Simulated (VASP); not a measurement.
# Quasiparticle energies of BaTiO3 in VASP, part 2 of 4

Wanted: how far GW moves the Kohn-Sham levels of BaTiO3. The cell has space group R3m. The start is a cell from a database of measured crystal structures.

VASP 6.6.1, plane waves and PAW; the level of theory is named at each step.

So far. Step 2 (Ground state): The cell has a gap of 2.79 eV on mesh and path. Spin-orbit coupling is left out, which can shift or reorder these edges. Forces of up to 0.14 eV/Å remain in these settings.

### Step 3. Empty bands

Level of this step: r2SCAN, no spin polarisation; plane waves and PAW (Ba_sv_GW, Ti_sv_GW, O_GW) (VASP).

ALGO = Exact makes the empty bands from the converged ground state in one step. LOPTICS writes the k-derivatives of the orbitals (WAVEDER), which give the long-wavelength limit of the screening.

INCAR

```
SYSTEM = BaTiO3
PREC = Accurate
ENCUT = 440
ISMEAR = 0
SIGMA = 0.01
LREAL = .FALSE.
METAGGA = R2SCAN
LASPH = .TRUE.
NBANDS = 112
ALGO = Exact
NELM = 1
LWAVE = .TRUE.
LCHARG = .FALSE.
LOPTICS = .TRUE.
NEDOS = 1000
CSHIFT = 0.1
```

POSCAR

```
BaTiO3
1.0
    2.8273666084      1.6323808724      2.3183934932
   -2.8273666084      1.6323808724      2.3183934932
    0.0000000000     -3.2647617449      2.3183934932
Ba Ti O
1 1 3
Direct
    0.0000000000      0.0000000000      0.0000000000
    0.4845000000      0.4845000000      0.4845000000
    0.5086000000      0.5086000000      0.0175000000
    0.0175000000      0.5086000000      0.5086000000
    0.5086000000      0.0175000000      0.5086000000
```

KPOINTS

```
Automatic mesh
0
Gamma
4 4 4
0 0 0
```

The projector-augmented-wave data sets are Ba_sv_GW, Ti_sv_GW and O_GW (PBE family, release 64).

Run with:

```bash
$ mpirun -np 8 vasp_std
```

What it wrote:

```text
[banner, memory and clock lines left out]
running    8 mpi-ranks, on    1 nodes
 distrk:  each k-point on    8 cores,    1 groups
 distr:  one band on    1 cores,    8 groups

 POSCAR found type information on POSCAR BaTiO
 POSCAR found :  3 types and       5 ions
 [... a notice as in an earlier step ...]

 [... a notice as in an earlier step ...]

 LDA part: xc-table for (None), standard interpolation
 found WAVECAR, reading the header
  number of bands has changed, file:    26 present:   112
  trying to continue reading WAVECAR, but it might fail
 POSCAR, INCAR and KPOINTS ok, starting setup
 FFT: planning ... GRIDC
 FFT: planning ... GRID_SOFT
 FFT: planning ... GRID
 reading WAVECAR
 random initialization beyond band           26
 the WAVECAR file was read successfully
 initial charge from wavefunction
 entering main loop
       N       E                     dE             d eps       ncg     rms          rms(c)
DIA:   1    -0.780727867510E+02   -0.78073E+02    0.00000E+00     0   0.000E+00
   1 F= -.78072787E+02 E0= -.78072787E+02  d E =-.682178E-16
 writing wavefunctions
 optical routines
 imaginary and real dielectric function
 direction            1
 direction            2
 direction            3
```

Elapsed: 29 s, on 8 MPI ranks of AMD EPYC 7R43, shared host; peak memory 1.6 GiB; 3.7 min of CPU time.

From OUTCAR (step 3):

```text
The static configuration has the point symmetry C_3v.

 Found     13 irreducible k-points:

   k-points           NKPTS =     13   k-points in BZ     NKDIM =     13   number of bands    NBANDS=    112

   NELECT =      40.0000    total number of electrons

 E-fermi :   5.0748

 k-point     1 :       0.0000    0.0000    0.0000
  band No.  band energies     occupation
    ...
     16       3.6776      2.00000
     17       3.9069      2.00000
     18       4.5326      2.00000
     19       4.6469      2.00000
     20       4.6469      2.00000
     21       7.8128      0.00000
     22       7.8128      0.00000
     23       7.9493      0.00000
     24       9.8794      0.00000
     25       9.8794      0.00000
    ...

 k-point     2 :       0.2500    0.0000    0.0000
  band No.  band energies     occupation
    ...
     16       3.2828      2.00000
     17       3.6057      2.00000
     18       3.8227      2.00000
     19       4.3869      2.00000
     20       4.4064      2.00000
     21       7.8941      0.00000
     22       8.4838      0.00000
     23       8.5730      0.00000
     24       9.8721      0.00000
     25      10.9895      0.00000
    ...

  Total       -0.5093995     -0.5093995     -0.5243393      0.0000000      0.0000000      0.0000000
  in kB      -12.7123871    -12.7123871    -13.0852194      0.0000000      0.0000000      0.0000000
  external PRESSURE =     -12.8366645 kB  Pullay stress =       0.0000000 kB

 POSITION                                       TOTAL-FORCE (eV/Angst)
 -----------------------------------------------------------------------------------
      0.00000      0.00000      0.00000         0.000000      0.000000     -0.138675
      0.00000     -0.00000      3.36978         0.000000     -0.000000      0.034334
      0.00000      1.60332      2.39884         0.000000      0.032557      0.034780
     -1.38852     -0.80166      2.39884        -0.028195     -0.016278      0.034780
      1.38852     -0.80166      2.39884         0.028195     -0.016278      0.034780
 -----------------------------------------------------------------------------------
    total drift:                                0.000000     -0.000001      0.000754

  FREE ENERGIE OF THE ION-ELECTRON SYSTEM (eV)
  ---------------------------------------------------
  free  energy   TOTEN  =       -78.0727867510 eV

  energy  without entropy=      -78.0727867510  energy(sigma->0) =      -78.07278675

 plasma frequency squared (from intraband transitions) (eV^2)
  --------------------------------------------------------------------------------------
       0.000       0.000       0.000
       0.000       0.000      -0.000
       0.000      -0.000       0.000

[... 7 parts as in an earlier step ...]

[... 5 further parts left out ...]
```

The gap is read on the k-mesh alone, so it is an upper bound where the band edges lie off the mesh.

A gap read on the k-mesh alone can miss the band edges.

This step gave:

```yaml
gap_on_the_k_mesh: 2.791 eV
least_direct_gap_on_the_k_mesh: 3.166 eV
```

WAVECAR now holds 112 bands for 40 electrons. Its independent-particle dielectric tensor has xx, yy, zz = 5.6, 5.6, 5.3 on this mesh, which isn't tested for convergence in mesh or bands and lacks local fields.

### Step 4. G0W0, ENCUTGW 80, bands in the sums 112

This step: G0W0 on r2SCAN, no spin polarisation; plane waves and PAW (Ba_sv_GW, Ti_sv_GW, O_GW) (VASP 6.6.1).

G0W0 keeps orbitals and screening fixed and shifts each of the lowest NBANDSGW levels once.

INCAR

```
SYSTEM = BaTiO3
PREC = Accurate
ENCUT = 440
ISMEAR = 0
SIGMA = 0.01
LREAL = .FALSE.
METAGGA = R2SCAN
LASPH = .TRUE.
NBANDS = 112
ALGO = EVGW0
NELMGW = 1
ENCUTGW = 80
NOMEGA = 48
PRECFOCK = Fast
NBANDSGW = 32
LWAVE = .FALSE.
LCHARG = .FALSE.
```

POSCAR is that of step 3.

KPOINTS is that of step 3.

Run with:

```bash
$ mpirun -np 8 vasp_std
```

What it wrote:

```text
[banner, memory and clock lines left out]
running    8 mpi-ranks, on    1 nodes
 distrk:  each k-point on    8 cores,    1 groups
 distr:  one band on    1 cores,    8 groups

 POSCAR found type information on POSCAR BaTiO
 POSCAR found :  3 types and       5 ions
 [... a notice as in an earlier step ...]

 [... a notice as in an earlier step ...]

|                                                                             |
|           W    W    AA    RRRRR   N    N  II  N    N   GGGG   !!!           |
|           W    W   A  A   R    R  NN   N  II  NN   N  G    G  !!!           |
|           W    W  A    A  R    R  N N  N  II  N N  N  G       !!!           |
|           W WW W  AAAAAA  RRRRR   N  N N  II  N  N N  G  GGG   !            |
|           WW  WW  A    A  R   R   N   NN  II  N   NN  G    G                |
|           W    W  A    A  R    R  N    N  II  N    N   GGGG   !!!           |
|                                                                             |
|     The default for ENCUTGWSOFT is different in this version of VASP.       |
|     please manually set ENCUTGWSOFT =80 in the INCAR file.                  |
|                                                                             |

 LDA part: xc-table for (None), standard interpolation
 found WAVECAR, reading the header
 POSCAR, INCAR and KPOINTS ok, starting setup
 FFT: planning ... GRIDC
 FFT: planning ... GRID_SOFT
 FFT: planning ... GRID
 reading WAVECAR
 the WAVECAR file was read successfully
 initial charge from wavefunction
 available memory per node:     91.94 GB, setting MAXMEM to     94143

 The Fermi energy was updated, please check that it is located mid-gap
 values below the HOMO (VB) or above the LUMO (CB) will cause erroneous energies
 E-fermi :   6.4174

 calculate exact exchange contribution
 the WAVEDER file was read successfully
energies w=
    0.000    0.000    1.166    0.000    2.327    0.000    3.479    0.000
    4.618    0.000    5.740    0.000    6.843    0.000    7.927    0.000
    8.990    0.000   10.034    0.000   11.059    0.000   12.067    0.000
   13.061    0.000   14.043    0.000   15.017    0.000   15.985    0.000
   16.952    0.000   17.922    0.000   18.899    0.000   19.887    0.000
   20.891    0.000   21.918    0.000   22.973    0.000   24.063    0.000
   25.197    0.000   26.382    0.000   27.630    0.000   28.952    0.000
   30.363    0.000   31.881    0.000   33.526    0.000   35.325    0.000
   37.308    0.000   39.519    0.000   42.008    0.000   44.843    0.000
   48.116    0.000   51.948    0.000   56.510    0.000   62.046    0.000
   68.917    0.000   77.681    0.000   89.246    0.000  105.203    0.000
  128.598    0.000  166.112    0.000  235.771    0.000  408.839    0.000
 responsefunction array rank=     112
 LDA part: xc-table for (None), standard interpolation

 min. memory requirement per mpi rank    175.3 MB, per node   1402.4 MB

 allocating   6 responsefunctions rank=   112
 shmem allocating  48 responsefunctions rank=   112
 response function shared by NCSHMEM nodes    1
 Doing            6  frequencies on each core in blocks of           48
NQ=   1    0.0000    0.0000    0.0000,
|.........|.........|.........|.........|.........|.........|.........|.........
 performed        328000 updates of chi_q(r,r)
 total number of BLAS operations         22.74 Gflops
NQ=   2    0.2500    0.0000    0.0000,
|.........|.........|.........|.........|.........|.........|.........|.........
 performed        900000 updates of chi_q(r,r)
 total number of BLAS operations         67.63 Gflops
NQ=   3    0.5000    0.0000    0.0000,
|.........|.........|.........|.........|.........|.........|.........|.........
 performed       1350000 updates of chi_q(r,r)
 total number of BLAS operations        111.24 Gflops
NQ=   4    0.2500    0.2500    0.0000,
|.........|.........|.........|.........|.........|.........|.........|.........
 performed       1922000 updates of chi_q(r,r)
 total number of BLAS operations        155.22 Gflops
NQ=   5    0.5000    0.2500    0.0000,
|.........|.........|.........|.........|.........|.........|.........|.........
 performed       2616000 updates of chi_q(r,r)
 total number of BLAS operations        215.29 Gflops
NQ=   6   -0.2500    0.2500    0.0000,
|.........|.........|.........|.........|.........|.........|.........|.........
 performed       3238000 updates of chi_q(r,r)
 total number of BLAS operations        263.13 Gflops
NQ=   7    0.5000    0.5000    0.0000,
|.........|.........|.........|.........|.........|.........|.........|.........
 performed       3688000 updates of chi_q(r,r)
 total number of BLAS operations        308.34 Gflops
NQ=   8    0.2500    0.2500    0.2500,
|.........|.........|.........|.........|.........|.........|.........|.........
 performed       4066000 updates of chi_q(r,r)
 total number of BLAS operations        341.76 Gflops
NQ=   9    0.5000    0.2500    0.2500,
|.........|.........|.........|.........|.........|.........|.........|.........
 performed       4638000 updates of chi_q(r,r)
 total number of BLAS operations        399.20 Gflops
NQ=  10   -0.2500    0.2500    0.2500,
|.........|.........|.........|.........|.........|.........|.........|.........
 performed       5210000 updates of chi_q(r,r)
 total number of BLAS operations        449.69 Gflops
NQ=  11    0.5000    0.5000    0.2500,
|.........|.........|.........|.........|.........|.........|.........|.........
 performed       5782000 updates of chi_q(r,r)
 total number of BLAS operations        499.22 Gflops
NQ=  12   -0.2500    0.5000    0.2500,
|.........|.........|.........|.........|.........|.........|.........|.........
 performed       6433000 updates of chi_q(r,r)
 total number of BLAS operations        564.58 Gflops
NQ=  13    0.5000    0.5000    0.5000,
|.........|.........|.........|.........|.........|.........|.........|.........
 performed       6761000 updates of chi_q(r,r)
 total number of BLAS operations        584.94 Gflops
 resolving degeneracies of screened two electron integrals

 calculate QP shifts <psi_nk| G(iteration)W_0 |psi_nk>: iteration 1
 entering main loop
```

Run time: 2.5 min. Hardware: 8 MPI ranks; peak memory 1.5 GiB; 20 min of CPU time.

From OUTCAR (step 4):

```text
The static configuration has the point symmetry C_3v.

 Found     13 irreducible k-points:

   k-points           NKPTS =     13   k-points in BZ     NKDIM =     64   number of bands    NBANDS=    112

   NELECT =      40.0000    total number of electrons

 E-fermi :   6.4174

 QP shifts <psi_nk| G(iteration)W_0 |psi_nk>: iteration 1
 for sc-GW calculations column KS-energies equals QP-energies in previous step
 and V_xc(KS)=  KS-energies - (<T + V_ion + V_H > + <T+V_H+V_ion>^1  + <V_x>^1)
 k-point   1 :       0.0000    0.0000    0.0000
  band No.  KS-energies  QP-energies   sigma(KS)   V_xc(KS)     V^pw_x(r,r')   Z            occupation Imag(sigma)
    ...
     17       3.9069       3.8656     -19.0774     -19.0216     -23.8976       0.7405       2.0000       0.4183
     18       4.5326       4.6405     -19.8120     -19.9553     -23.9636       0.7525       2.0000       0.3319
     19       4.6469       4.7801     -20.1493     -20.3261     -24.5565       0.7538       2.0000       0.3395
     20       4.6469       4.7801     -20.1493     -20.3261     -24.5565       0.7538       2.0000       0.3395
     21       7.8128       9.4367     -16.0884     -18.2501     -11.0040       0.7512       0.0000      -0.3484
     22       7.8128       9.4367     -16.0884     -18.2501     -11.0040       0.7512       0.0000      -0.3484
     23       7.9493       9.5658     -16.3289     -18.4840     -11.3989       0.7501       0.0000      -0.3475
     24       9.8794      11.8895     -18.4986     -21.2106     -13.3175       0.7412       0.0000      -0.3758
    ...

 k-point   2 :       0.2500    0.0000    0.0000
  band No.  KS-energies  QP-energies   sigma(KS)   V_xc(KS)     V^pw_x(r,r')   Z            occupation Imag(sigma)
    ...
     17       3.6057       3.5148     -18.4843     -18.3619     -23.1540       0.7423       2.0000       0.4296
     18       3.8227       3.7842     -19.1330     -19.0813     -23.7590       0.7448       2.0000       0.4079
     19       4.3869       4.4791     -19.8218     -19.9445     -24.1366       0.7518       2.0000       0.3439
     20       4.4064       4.5157     -20.0902     -20.2356     -24.5816       0.7521       2.0000       0.3512
     21       7.8941       9.5345     -16.2802     -18.4716     -11.1621       0.7485       0.0000      -0.3554
     22       8.4838      10.2015     -17.0093     -19.3373     -11.7517       0.7378       0.0000      -0.3928
     23       8.5730      10.2888     -17.0036     -19.3375     -11.7590       0.7351       0.0000      -0.3955
     24       9.8721      11.8817     -18.4861     -21.1961     -13.2884       0.7415       0.0000      -0.3776
    ...

 k-point   3 :       0.5000    0.0000    0.0000
  band No.  KS-energies  QP-energies   sigma(KS)   V_xc(KS)     V^pw_x(r,r')   Z            occupation Imag(sigma)
    ...
     17       3.3747       3.2591     -18.2024     -18.0471     -22.7147       0.7445       2.0000       0.4341
     18       3.4327       3.3250     -18.4927     -18.3479     -23.0942       0.7436       2.0000       0.4375
     19       4.0732       4.1442     -19.8793     -19.9739     -24.2910       0.7501       2.0000       0.3580
     20       4.1877       4.2763     -20.1318     -20.2499     -24.7561       0.7502       2.0000       0.3638
     21       7.9575       9.6281     -16.4385     -18.6780     -11.2113       0.7460       0.0000      -0.3664
     22       9.1932      11.0060     -17.8298     -20.3356     -12.2403       0.7235       0.0000      -0.4654
     23       9.2935      11.1184     -17.8681     -20.3940     -12.2590       0.7225       0.0000      -0.4701
     24       9.8441      11.8525     -18.4457     -21.1485     -13.2476       0.7431       0.0000      -0.3757
    ...

[... 7 parts as in an earlier step ...]

[... 5 further parts left out ...]
```

Numbers from this step:

```yaml
quasiparticle_gap_on_the_mesh: 4.324 eV
smallest_direct_quasiparticle_gap_on_the_mesh: 4.657 eV
gap_of_the_starting_orbitals_on_the_mesh: 2.791 eV
```

GW takes the gap from 2.791 to 4.324 eV. Spin-orbit coupling is left out. The value holds for 112 bands, ENCUTGW = 80 eV and this mesh, and isn't shown to be converged in them.

### Step 5. Empty bands

This step: r2SCAN, no spin polarisation; plane waves and PAW (Ba_sv_GW, Ti_sv_GW, O_GW) (VASP 6.6.1).

The empty bands are made again, for the run that follows.

INCAR

```
SYSTEM = BaTiO3
PREC = Accurate
ENCUT = 440
ISMEAR = 0
SIGMA = 0.01
LREAL = .FALSE.
METAGGA = R2SCAN
LASPH = .TRUE.
NBANDS = 176
ALGO = Exact
NELM = 1
LWAVE = .TRUE.
LCHARG = .FALSE.
LOPTICS = .TRUE.
NEDOS = 1000
CSHIFT = 0.1
```

POSCAR is that of step 4.

KPOINTS is that of step 4.

Run with:

```bash
$ mpirun -np 8 vasp_std
```

What it wrote:

```text
[banner, memory and clock lines left out]
running    8 mpi-ranks, on    1 nodes
[...]
[... a notice as in an earlier step ...]

 [... a notice as in an earlier step ...]

 LDA part: xc-table for (None), standard interpolation
 found WAVECAR, reading the header
  number of bands has changed, file:    26 present:   176
  trying to continue reading WAVECAR, but it might fail
 POSCAR, INCAR and KPOINTS ok, starting setup
[...]
reading WAVECAR
 random initialization beyond band           26
 the WAVECAR file was read successfully
 initial charge from wavefunction
 entering main loop
       N       E                     dE             d eps       ncg     rms          rms(c)
[... 1 cycle as in an earlier step ...]
   1 F= -.78072787E+02 E0= -.78072787E+02  d E =-.242649-102
 writing wavefunctions
 optical routines
 imaginary and real dielectric function
 direction            1
 direction            2
 direction            3
```

The job ended after 29 s (8 MPI ranks; peak memory 1.6 GiB).

From OUTCAR (step 5):

```text
  Total       -0.5093995     -0.5093995     -0.5243393      0.0000000      0.0000000      0.0000000
  in kB      -12.7123872    -12.7123872    -13.0852194      0.0000000      0.0000000      0.0000000
  external PRESSURE =     -12.8366646 kB  Pullay stress =       0.0000000 kB

 POSITION                                       TOTAL-FORCE (eV/Angst)
 -----------------------------------------------------------------------------------
      0.00000      0.00000      0.00000        -0.000000      0.000000     -0.138675
      0.00000     -0.00000      3.36978        -0.000000     -0.000000      0.034334
      0.00000      1.60332      2.39884        -0.000000      0.032557      0.034780
     -1.38852     -0.80166      2.39884        -0.028195     -0.016278      0.034780
      1.38852     -0.80166      2.39884         0.028195     -0.016278      0.034780
 -----------------------------------------------------------------------------------
    total drift:                                0.000000     -0.000001      0.000754

[... 3 parts as in an earlier step ...]

[... 2 further parts left out ...]
[key lines of the parts left out:]
E-fermi :   5.1726
```

WAVECAR now holds 176 bands for 40 electrons.

### Rerun on a finer frequency grid

One setting of the run of step 4 needs a second look, although the log doesn't warn of it: the frequency grid. The input set NOMEGA = 48 and nothing else about the grid, which reaches 409 eV with a spacing of 1.04 eV near 10 eV. A coarse grid also brings a wide broadening, because the default CSHIFT goes as OMEGAMAX/NOMEGA, and that shifts the quasiparticle levels.

The rerun takes more frequencies, sets the end of the grid's dense part (OMEGAMAX), and fixes CSHIFT so that grid and broadening can be tested one at a time. After a fresh ground state and empty bands, the GW step runs with these changes:

```diff
-NOMEGA = 48
+NOMEGA = 384
+MAXMEM = 1400
+OMEGAMAX = 30
+CSHIFT = 0.2
```

MAXMEM only caps each rank's memory. All runs of the test:

| run | NOMEGA | OMEGAMAX (eV) | CSHIFT (eV) | spacing near 10 eV (eV) | gap (eV) | wall time |
| --- | --- | --- | --- | --- | --- | --- |
| first run | 48 | default | default | 1.04 | 4.324 | 2.5 min |
| the same again | 48 | default | default | 1.04 | 4.323 | 5.3 min |
| test | 192 | 30 | 0.4 | 0.31 | 4.163 | 5.6 min |
| test | 192 | 30 | 0.2 | 0.31 | 4.147 | 5.7 min |
| rerun | 384 | 30 | 0.2 | 0.15 | 4.142 | 6 min |

Doubling the grid from 192 to 384 points moves the gap by 5 meV. Halving the broadening from 0.4 to 0.2 eV moves it by 15 meV. That leaves about 0.02 eV of doubt from the frequency integration. Differences are taken before rounding. The first run was on 8 MPI ranks of AMD EPYC 7R43 (Zen 3), shared host. The new runs used another build of VASP 6.6.1, on 8 MPI ranks of AMD EPYC (Zen 3) in a virtual machine, shared host.

The quasiparticle gap on this mesh is 4.14 eV, not 4.32 eV: the first grid put it 0.18 eV (4 %) too high. The GW correction to the starting gap is +1.35 eV in place of +1.53 eV. The smallest direct gap goes from 4.66 to 4.48 eV. Anything else that rests on VASP's first quasiparticle levels still carries the first grid's error. Convergence in the bands, the response cutoff and the k mesh is a separate matter, which this test doesn't settle.

[end of part 2 of 4]

[Lines on the potential files, build, host, timing and source positions are cut from VASP's logs without a mark.]

[Logs are printed without paths, hosts, clocks, repeated set-up lines and the standing remarks that a program may print on its own settings, such as how far it seeks lower states.]

[Hosts, paths, dates, database ids (printed as entryN), source tags and the programs' standing remarks are cut or masked in the printed files.]

[Pressures printed for these runs are not shown converged in the cutoff: they can be off by several GPa and have the wrong sign.]

[In band tables of VASP the shares of atoms and orbitals are scaled to a sum of 1 inside the atoms' spheres.]
